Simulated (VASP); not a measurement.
# A point defect in Bi2Se3 (Paraguanajuatite), part 3 of 7

How easily does a point defect form in Bi2Se3 (Paraguanajuatite)? The host is relaxed first, then a supercell is run with and without the defect. The start is a cell from a database of measured crystal structures.

VASP 6.6.1, plane waves and PAW; the level of theory is named at each step.

So far. Step 2 (The host at zero pressure): An edge changed by 6 % against the database cell. Without a dispersion term, weakly bound directions of a crystal swell by this much or more. Step 3 (Relax the host again, on a new basis): The start already met the threshold, so nothing moved.

### Step 4. The host's dielectric tensor, for the charge correction

This step: PBE; plane waves and PAW (Bi, Se) (VASP 6.6.1).

Charged cells interact with their images through the host's screening, so the correction needs its dielectric constant.

INCAR reads:

```
SYSTEM = Bi2Se3
PREC = Accurate
ENCUT = 300
EDIFF = 1E-08
NELM = 120
ISMEAR = 0
SIGMA = 0.05
LREAL = .FALSE.
ALGO = Normal
GGA = PE
NBANDS = 20
LWAVE = .FALSE.
LCHARG = .FALSE.
KPAR = 4
LASPH = .TRUE.
LEPSILON = .TRUE.
IBRION = 8
NSW = 1
```

POSCAR reads:

```
Bi2Se3
1.0
    2.0770736325      1.1991990208     10.1413249447
   -2.0770736325      1.1991990208     10.1413249447
    0.0000000000     -2.3983980417     10.1413249447
Bi Se
2 3
Direct
    0.6031055953      0.6031055953      0.6031055953
    0.3968944047      0.3968944047      0.3968944047
    0.7813364903      0.7813364903      0.7813364903
    0.2186635097      0.2186635097      0.2186635097
    0.0000000000      0.0000000000      0.0000000000
```

KPOINTS reads:

```
Automatic mesh
0
Gamma
6 6 6
0 0 0
```

Potentials, in the order of the species: Bi and Se (PBE family, release 64).

On the command line:

```console
$ mpirun -np 4 vasp_std
```

Output:

```text
[banner, memory and clock lines left out]
running    4 mpi-ranks, on    1 nodes
 distrk:  each k-point on    1 cores,    4 groups
 distr:  one band on    1 cores,    1 groups

 POSCAR found type information on POSCAR BiSe
 POSCAR found :  2 types and       5 ions
 LDA part: xc-table for (Slater+PW92), standard interpolation
 POSCAR, INCAR and KPOINTS ok, starting setup
 FFT: planning ... GRIDC
 FFT: planning ... GRID_SOFT
 FFT: planning ... GRID
 WAVECAR not read
 entering main loop
       N       E                     dE             d eps       ncg     rms          rms(c)
DAV:   1     0.100734978282E+03    0.10073E+03   -0.77852E+03  1280   0.735E+02
DAV:   2    -0.118830385551E+02   -0.11262E+03   -0.10937E+03  1820   0.146E+02
DAV:   3    -0.208398796855E+02   -0.89568E+01   -0.88592E+01  1532   0.447E+01
DAV:   4    -0.210587063209E+02   -0.21883E+00   -0.21831E+00  1872   0.730E+00
DAV:   5    -0.210607836828E+02   -0.20774E-02   -0.20772E-02  1540   0.631E-01    0.656E+00
DAV:   6    -0.202029916593E+02    0.85779E+00   -0.21252E+00  1324   0.632E+00    0.362E+00
DAV:   7    -0.202067166980E+02   -0.37250E-02   -0.43276E-01  1484   0.323E+00    0.234E+00
DAV:   8    -0.202150701058E+02   -0.83534E-02   -0.54746E-02  1540   0.115E+00    0.783E-01
DAV:   9    -0.202149676162E+02    0.10249E-03   -0.43796E-03  1796   0.531E-01    0.201E-01
DAV:  10    -0.202151451682E+02   -0.17755E-03   -0.21750E-03  1388   0.256E-01    0.951E-02
DAV:  11    -0.202151319487E+02    0.13220E-04   -0.26780E-04  1508   0.921E-02    0.476E-02
DAV:  12    -0.202151524079E+02   -0.20459E-04   -0.66108E-05  1408   0.491E-02    0.126E-02
DAV:  13    -0.202151541930E+02   -0.17850E-05   -0.63756E-06  1480   0.124E-02    0.709E-03
DAV:  14    -0.202151561977E+02   -0.20047E-05   -0.24830E-06  1440   0.881E-03    0.291E-03
DAV:  15    -0.202151559118E+02    0.28582E-06   -0.33953E-07  1444   0.314E-03    0.169E-03
DAV:  16    -0.202151559683E+02   -0.56436E-07   -0.26102E-08  1388   0.868E-04    0.888E-04
DAV:  17    -0.202151560203E+02   -0.52009E-07   -0.33072E-08  1408   0.940E-04    0.165E-04
DAV:  18    -0.202151560084E+02    0.11889E-07   -0.30952E-09   780   0.337E-04    0.644E-05
DAV:  19    -0.202151560168E+02   -0.83824E-08   -0.83548E-10   744   0.169E-04
   1 F= -.20215156E+02 E0= -.20215156E+02  d E =-.562967E-14
 Linear response reoptimize wavefunctions to high precision
DAV:   1    -0.202151560162E+02    0.56161E-09   -0.14627E-10   788   0.628E-05
DAV:   2    -0.202151560162E+02   -0.27285E-11   -0.44958E-11   736   0.323E-05
 Linear response G [H, r] |phi>, progress :
  Direction:   1
       N       E                     dE             d eps       ncg     rms
RMM:   1    -0.153778478571E+03   -0.15378E+03    0.10692E+02  3164   0.848E+01
RMM:   2    -0.128672603511E+03    0.25106E+02   -0.23594E+01  2067   0.236E+01
RMM:   3    -0.128982444371E+03   -0.30984E+00   -0.74924E-01  2088   0.372E+00
RMM:   4    -0.128995719720E+03   -0.13275E-01   -0.35741E-02  2202   0.776E-01
RMM:   5    -0.128995936681E+03   -0.21696E-03   -0.25920E-03  2179   0.199E-01
RMM:   6    -0.128995957082E+03   -0.20401E-04   -0.27495E-04  2255   0.519E-02
RMM:   7    -0.128995955970E+03    0.11118E-05   -0.86940E-05  2225   0.160E-02
RMM:   8    -0.128995957505E+03   -0.15350E-05   -0.92793E-05  2222   0.473E-03
RMM:   9    -0.128995961039E+03   -0.35342E-05   -0.11642E-04  2169   0.200E-03
RMM:  10    -0.128995951325E+03    0.97142E-05    0.38913E-04  2123   0.114E-03
RMM:  11    -0.128995948969E+03    0.23558E-05    0.19877E-04  1725   0.930E-04
RMM:  12    -0.128995950264E+03   -0.12943E-05    0.59785E-04  1383   0.870E-04
RMM:  13    -0.128995949394E+03    0.86997E-06    0.21464E-04  1222   0.862E-04
RMM:  14    -0.128995950177E+03   -0.78295E-06    0.61360E-04  1119   0.860E-04
 Linear response G [H, r] |phi>, progress :
  Direction:   2
       N       E                     dE             d eps       ncg     rms
RMM:   1    -0.152576425907E+03   -0.15258E+03    0.10070E+02  3116   0.844E+01
RMM:   2    -0.123796690602E+03    0.28780E+02   -0.22947E+01  2059   0.231E+01
RMM:   3    -0.124133766839E+03   -0.33708E+00   -0.68719E-01  2107   0.366E+00
RMM:   4    -0.124148368195E+03   -0.14601E-01   -0.35235E-02  2200   0.759E-01
RMM:   5    -0.124148474932E+03   -0.10674E-03   -0.31786E-03  2211   0.197E-01
RMM:   6    -0.124148424110E+03    0.50823E-04   -0.35033E-04  2246   0.513E-02
RMM:   7    -0.124148407903E+03    0.16207E-04   -0.32325E-06  2237   0.157E-02
RMM:   8    -0.124148402986E+03    0.49173E-05    0.17359E-04  2223   0.446E-03
RMM:   9    -0.124148381434E+03    0.21552E-04    0.86390E-04  2257   0.172E-03
RMM:  10    -0.124148398081E+03   -0.16648E-04    0.20009E-03  2218   0.849E-04
RMM:  11    -0.124148400641E+03   -0.25595E-05    0.28867E-03  1821   0.631E-04
RMM:  12    -0.124148397137E+03    0.35035E-05    0.29633E-03  1443   0.571E-04
RMM:  13    -0.124148400624E+03   -0.34864E-05    0.28132E-03  1233   0.563E-04
RMM:  14    -0.124148398932E+03    0.16919E-05    0.29675E-03  1122   0.560E-04
RMM:  15    -0.124148399380E+03   -0.44822E-06    0.28223E-03  1064   0.562E-04
 Linear response G [H, r] |phi>, progress :
  Direction:   3
       N       E                     dE             d eps       ncg     rms
RMM:   1    -0.161844482284E+03   -0.16184E+03    0.90354E+01  3142   0.866E+01
RMM:   2    -0.125638745148E+03    0.36206E+02   -0.25759E+01  2056   0.244E+01
RMM:   3    -0.125939882321E+03   -0.30114E+00   -0.82797E-01  2077   0.393E+00
RMM:   4    -0.125952034143E+03   -0.12152E-01   -0.39881E-02  2168   0.820E-01
RMM:   5    -0.125952546699E+03   -0.51256E-03   -0.26124E-03  2148   0.216E-01
RMM:   6    -0.125952605887E+03   -0.59188E-04   -0.22546E-04  2204   0.581E-02
RMM:   7    -0.125952609733E+03   -0.38455E-05   -0.25300E-05  2139   0.181E-02
RMM:   8    -0.125952610077E+03   -0.34372E-06   -0.29951E-05  2088   0.525E-03
RMM:   9    -0.125952610079E+03   -0.22187E-08   -0.15574E-05  2114   0.198E-03
RMM:  10    -0.125952610059E+03    0.19535E-07   -0.41547E-05  2093   0.910E-04
RMM:  11    -0.125952609924E+03    0.13546E-06    0.43317E-05  1778   0.638E-04
RMM:  12    -0.125952610066E+03   -0.14177E-06    0.14570E-05  1359   0.559E-04
RMM:  13    -0.125952610249E+03   -0.18327E-06    0.17266E-05  1190   0.544E-04
RMM:  14    -0.125952610268E+03   -0.19329E-07    0.14818E-05  1049   0.542E-04
RMM:  15    -0.125952610247E+03    0.21494E-07    0.11653E-05   998   0.541E-04
 Linear response to external field (no local field effect), progress :
  Direction:   1
       N       E                     dE             d eps       ncg     rms          rms(c)
[...]
dielectric tensor                  component  3 :     0.202     0.001    10.127
 Linear response DOF=           6
 Linear response progress:
  Degree of freedom:   1/  6
       N       E                     dE             d eps       ncg     rms          rms(c)
RMM:   1    -0.263661664781E-01   -0.26366E-01    0.11944E-02  9356   0.851E-01
RMM:   2    -0.254037228125E-01    0.96244E-03   -0.21112E-03  7198   0.220E-01    0.526E-02
RMM:   3    -0.250738888991E-01    0.32983E-03   -0.10853E-04  7523   0.471E-02    0.316E-02
RMM:   4    -0.246754251582E-01    0.39846E-03   -0.54490E-05  7249   0.344E-02    0.534E-03
RMM:   5    -0.246366929950E-01    0.38732E-04   -0.22891E-06  7703   0.692E-03    0.282E-03
RMM:   6    -0.246256627777E-01    0.11030E-04   -0.24783E-07  7435   0.309E-03    0.445E-04
RMM:   7    -0.246275842375E-01   -0.19215E-05    0.12772E-09  7924   0.508E-04    0.251E-04
RMM:   8    -0.246278344397E-01   -0.25020E-06    0.83642E-08  7531   0.357E-04    0.326E-05
RMM:   9    -0.246279496173E-01   -0.11518E-06    0.14431E-07  7955   0.749E-05    0.152E-05
RMM:  10    -0.246279740182E-01   -0.24401E-07    0.21622E-08  7781   0.297E-05    0.372E-06
RMM:  11    -0.246279742450E-01   -0.22682E-09    0.15541E-08  8174   0.111E-05    0.133E-06
 first order change of Fermi-energy   0.16020E-01
 force on displaced ion       1 direction 1 :  -2.949  -0.002  -0.000
 Born effective charge ion    1 direction 1 :   6.448  -0.001  -0.000
 Linear response progress:
  Degree of freedom:   2/  6
       N       E                     dE             d eps       ncg     rms          rms(c)
RMM:   1    -0.405148574359E-01   -0.40515E-01    0.33196E-02  2717   0.889E-01
RMM:   2    -0.398007856381E-01    0.71407E-03   -0.29963E-03  2029   0.249E-01    0.818E-02
RMM:   3    -0.390079505438E-01    0.79284E-03   -0.55448E-04  2067   0.810E-02    0.517E-02
RMM:   4    -0.386903362584E-01    0.31761E-03   -0.80603E-05  2097   0.393E-02    0.315E-02
RMM:   5    -0.384449729282E-01    0.24536E-03   -0.45871E-05  2109   0.328E-02    0.138E-02
RMM:   6    -0.383924961045E-01    0.52477E-04   -0.43106E-07  2102   0.128E-02    0.537E-03
RMM:   7    -0.383969110377E-01   -0.44149E-05    0.87498E-07  2103   0.373E-03    0.132E-03
RMM:   8    -0.384015324822E-01   -0.46214E-05   -0.64455E-08  2131   0.130E-03    0.511E-04
RMM:   9    -0.384025335363E-01   -0.10011E-05    0.50702E-08  2042   0.641E-04    0.152E-04
RMM:  10    -0.384025299443E-01    0.35919E-08    0.27974E-08  2194   0.191E-04    0.528E-05
 first order change of Fermi-energy  -0.28601E+00
 force on displaced ion       1 direction 3 :   0.000   0.000  -9.181
 Born effective charge ion    1 direction 3 :   0.000  -0.000   1.688
 Linear response progress:
  Degree of freedom:   3/  6
       N       E                     dE             d eps       ncg     rms          rms(c)
RMM:   1    -0.832486101071E-01   -0.83249E-01    0.66648E-02  9646   0.145E+00
RMM:   2    -0.824420414278E-01    0.80657E-03   -0.30107E-03  6973   0.254E-01    0.630E-02
RMM:   3    -0.826666201303E-01   -0.22458E-03   -0.14055E-04  7332   0.536E-02    0.359E-02
RMM:   4    -0.829671249654E-01   -0.30050E-03   -0.46420E-05  7372   0.311E-02    0.530E-03
RMM:   5    -0.829617127325E-01    0.54122E-05   -0.20298E-06  7747   0.604E-03    0.285E-03
RMM:   6    -0.829567370684E-01    0.49757E-05   -0.24358E-07  7551   0.195E-03    0.804E-04
RMM:   7    -0.829623341854E-01   -0.55971E-05   -0.39634E-08  7684   0.674E-04    0.256E-04
RMM:   8    -0.829631992936E-01   -0.86511E-06   -0.20013E-09  7629   0.264E-04    0.329E-05
RMM:   9    -0.829630740670E-01    0.12523E-06    0.21602E-08  7954   0.783E-05    0.123E-05
RMM:  10    -0.829630709182E-01    0.31488E-08    0.54698E-08  8109   0.248E-05    0.575E-06
 first order change of Fermi-energy  -0.67074E-02
 force on displaced ion       3 direction 1 :  -3.868  -0.000   0.001
 Born effective charge ion    3 direction 1 :  -4.126   0.001   0.001
 Linear response progress:
  Degree of freedom:   4/  6
       N       E                     dE             d eps       ncg     rms          rms(c)
RMM:   1    -0.104202100822E+00   -0.10420E+00    0.59744E-02  2574   0.142E+00
RMM:   2    -0.102016064791E+00    0.21860E-02   -0.32922E-03  1980   0.260E-01    0.727E-02
RMM:   3    -0.102015323443E+00    0.74135E-06   -0.16317E-04  2062   0.573E-02    0.450E-02
RMM:   4    -0.102058885123E+00   -0.43562E-04   -0.43170E-05  2111   0.275E-02    0.219E-02
RMM:   5    -0.102097234319E+00   -0.38349E-04   -0.14471E-05  2115   0.156E-02    0.642E-03
RMM:   6    -0.102084887512E+00    0.12347E-04   -0.50038E-07  2127   0.379E-03    0.185E-03
RMM:   7    -0.102083101581E+00    0.17859E-05   -0.11327E-07  2173   0.140E-03    0.476E-04
RMM:   8    -0.102084673886E+00   -0.15723E-05   -0.43083E-08  2100   0.674E-04    0.164E-04
RMM:   9    -0.102084783813E+00   -0.10993E-06   -0.40222E-09  2168   0.244E-04    0.628E-05
RMM:  10    -0.102084533571E+00    0.25024E-06   -0.32060E-09  2071   0.134E-04    0.162E-05
RMM:  11    -0.102084531327E+00    0.22440E-08   -0.30339E-08  2255   0.388E-05    0.700E-06
 first order change of Fermi-energy  -0.51747E+00
 force on displaced ion       3 direction 3 :   0.000   0.000  -6.449
 Born effective charge ion    3 direction 3 :   0.000   0.000  -0.525
 Linear response progress:
  Degree of freedom:   5/  6
       N       E                     dE             d eps       ncg     rms          rms(c)
RMM:   1    -0.840831298032E-01   -0.84083E-01    0.68596E-02  5619   0.134E+00
RMM:   2    -0.830295976929E-01    0.10535E-02   -0.32675E-03  4346   0.232E-01    0.528E-02
RMM:   3    -0.833169472599E-01   -0.28735E-03   -0.12295E-04  4470   0.466E-02    0.308E-02
RMM:   4    -0.837135540363E-01   -0.39661E-03   -0.47124E-05  4380   0.309E-02    0.554E-03
RMM:   5    -0.836945946039E-01    0.18959E-04   -0.16794E-06  4517   0.561E-03    0.305E-03
RMM:   6    -0.836974257304E-01   -0.28311E-05   -0.13871E-07  4508   0.215E-03    0.569E-04
RMM:   7    -0.837074531546E-01   -0.10027E-04   -0.37902E-08  4408   0.812E-04    0.289E-04
RMM:   8    -0.837078431753E-01   -0.39002E-06   -0.33047E-09  4580   0.296E-04    0.380E-05
RMM:   9    -0.837075462324E-01    0.29694E-06    0.46646E-09  4745   0.817E-05    0.111E-05
RMM:  10    -0.837076477248E-01   -0.10149E-06    0.96079E-09  4796   0.263E-05    0.427E-06
RMM:  11    -0.837076521790E-01   -0.44542E-08    0.28636E-08  4691   0.157E-05    0.284E-06
 first order change of Fermi-energy  -0.77274E-02
 force on displaced ion       5 direction 1 :  -3.101  -0.000   0.000
 Born effective charge ion    5 direction 1 :  -4.811   0.000   0.000
 Linear response progress:
  Degree of freedom:   6/  6
       N       E                     dE             d eps       ncg     rms          rms(c)
RMM:   1    -0.104374383484E+00   -0.10437E+00    0.82568E-02  2630   0.136E+00
RMM:   2    -0.103137858056E+00    0.12365E-02   -0.32201E-03  2044   0.241E-01    0.952E-02
RMM:   3    -0.103008517137E+00    0.12934E-03   -0.44936E-04  2078   0.780E-02    0.373E-02
RMM:   4    -0.103076636484E+00   -0.68119E-04   -0.67710E-05  2130   0.275E-02    0.127E-02
RMM:   5    -0.103076752307E+00   -0.11582E-06   -0.36204E-06  2160   0.848E-03    0.609E-03
RMM:   6    -0.103069458924E+00    0.72934E-05   -0.12036E-06  2091   0.575E-03    0.221E-03
RMM:   7    -0.103070607937E+00   -0.11490E-05   -0.18836E-07  2136   0.206E-03    0.801E-04
RMM:   8    -0.103069363889E+00    0.12440E-05   -0.17680E-08  2101   0.755E-04    0.178E-04
RMM:   9    -0.103068811535E+00    0.55235E-06    0.13489E-08  2136   0.244E-04    0.467E-05
RMM:  10    -0.103068799285E+00    0.12251E-07    0.94336E-09  2148   0.965E-05    0.221E-05
RMM:  11    -0.103068851722E+00   -0.52437E-07    0.46801E-08  2144   0.416E-05    0.471E-06
RMM:  12    -0.103068861672E+00   -0.99501E-08    0.23383E-08  2249   0.140E-05    0.279E-06
 first order change of Fermi-energy   0.39026E-01
 force on displaced ion       5 direction 3 :   0.000   0.000  -5.881
 Born effective charge ion    5 direction 3 :   0.000   0.000  -2.330
 Born effective charges drift removed
 Linear response finished
```

Wall time 15 min (4 MPI ranks of Intel Xeon 6975P-C (Granite Rapids), shared host); peak memory 3.8 GiB.

### A fault in the set-up: too coarse a k mesh for the dielectric tensor

The dielectric tensor of the dielectric run in step 4 comes from a 6×6×6 mesh. It converges far more slowly with the k mesh than the energy does, because the transitions with the least energy weigh most and often lie in a small part of the zone. VASP doesn't warn of that, so only denser meshes can show it.

The rerun has a denser mesh (without the modes, to save time). Changes to INCAR:

```diff
-KPAR = 4
+KPAR = 1
-IBRION = 8
-NSW = 1
```

KPOINTS:

```
Automatic mesh
0
Gamma
18 18 18
0 0 0
```

VASP rounds the bands to 32 for these ranks. The runs of the test:

| run | k mesh | ε∞ zz | wall time |
| --- | --- | --- | --- |
| first run | 6×6×6 | 10.127 | 15 min |
| the same again | 6×6×6 | 10.127 | 25 min |
| test | 9×9×9 | 9.757 | 19 min |
| test | 12×12×12 | 9.583 | 35 min |
| rerun | 18×18×18 | 9.538 | 2 h |

The last two rows agree within 0.045 in ε∞, so these results are converged in this setting to about that. The first run was on 4 MPI ranks of Intel Xeon 6975P-C (Granite Rapids), shared host. The new runs used another build of VASP 6.6.1, on 16 MPI ranks of AMD EPYC (Zen 3) in a virtual machine, shared host.

ε∞ zz goes from 10.127 to 9.538 (-5.8 %). These values supersede the first ones. Other numbers and conclusions above still rest on the first settings, and may be off too.

(Part 3 of 7 ends here.)

[Lines on the potential files, build, host, timing and source positions are cut from VASP's logs without a mark.]

[Logs are printed without paths, hosts, clocks, repeated set-up lines and the standing remarks that a program may print on its own settings, such as how far it seeks lower states.]

[Hosts, paths, dates, database ids (printed as entryN), source tags and the programs' standing remarks are cut or masked in the printed files.]

[In band tables of VASP the shares of atoms and orbitals are scaled to a sum of 1 inside the atoms' spheres.]

[Runs that stopped without an error message from VASP are left out.]
